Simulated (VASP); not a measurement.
Input of a VASP 6.6.1 run:

Contents of INCAR:

```
SYSTEM = MgO
ALGO = Normal
EDIFF = 1E-6
ENCUT = 600
GGA_COMPAT = .FALSE.
ISIF = 2
ISMEAR = 0
LASPH = .TRUE.
LCHARG = .FALSE.
LREAL = .FALSE.
LWAVE = .FALSE.
NBANDS = 24
NELM = 120
PREC = Accurate
SIGMA = 0.01
```

KPOINTS

```
k-points
0
G
  7 7 4
  0 0 0
```

Contents of POSCAR:

```
MgO
1.0
    3.3077870000      0.0000000000      0.0000000000
   -1.6538930000      2.8646280000      0.0000000000
    0.0000000000      0.0000000000      4.9828820000
Mg O
2 2
Direct
    0.3333333333      0.6666666667      0.0021600000
    0.6666666667      0.3333333333      0.5021600000
    0.3333333333      0.6666666667      0.4024400000
    0.6666666667      0.3333333333      0.9024400000
```

Potentials or basis: VASP PAW LDA potentials, release 64 (Mg_sv, O).

Run with:

```sh
$ cat potpaw_LDA.64/Mg_sv/POTCAR potpaw_LDA.64/O/POTCAR > POTCAR
$ mpirun -np 1 vasp_std > vasp.out
```

(1) What does it give for the largest force?

(2) What does it give for the band gap on the k mesh?

## Answers

(1) 0.032 eV/Å.

(2) 3.37 eV, direct.

Follow-up:

A setting needs another look in the VASP run above. ENCUT = 600 eV leaves little margin over the default cutoff (ENMAX) of the Mg_sv potential. An incomplete basis shows most in the stress, where it acts as a false pressure (Pulay stress), and so also in a relaxed cell. The usual choice for stresses is about 1.3 times the largest ENMAX.

The run was repeated with this line in the INCAR, all else as before:

```
ENCUT = 650
```

|  | first run | second run |
| --- | --- | --- |
| pressure (GPa) | -4.02 | -4.34 |
| gap on the k mesh (eV) | 3.37 | 3.37 |
| largest force on an atom (eV/Å) | 0.032 | 0.030 |

With the change the pressure falls by 0.32 GPa. As far as this setting goes, the second run's values are the better ones. The other settings and the input cell are as before, and weren't tested.

Both runs used VASP 6.6.1, the later one in a build with local bug fixes that don't change this comparison. The second took 21 s on one core of an Intel Xeon Platinum 8375C, on a shared host.
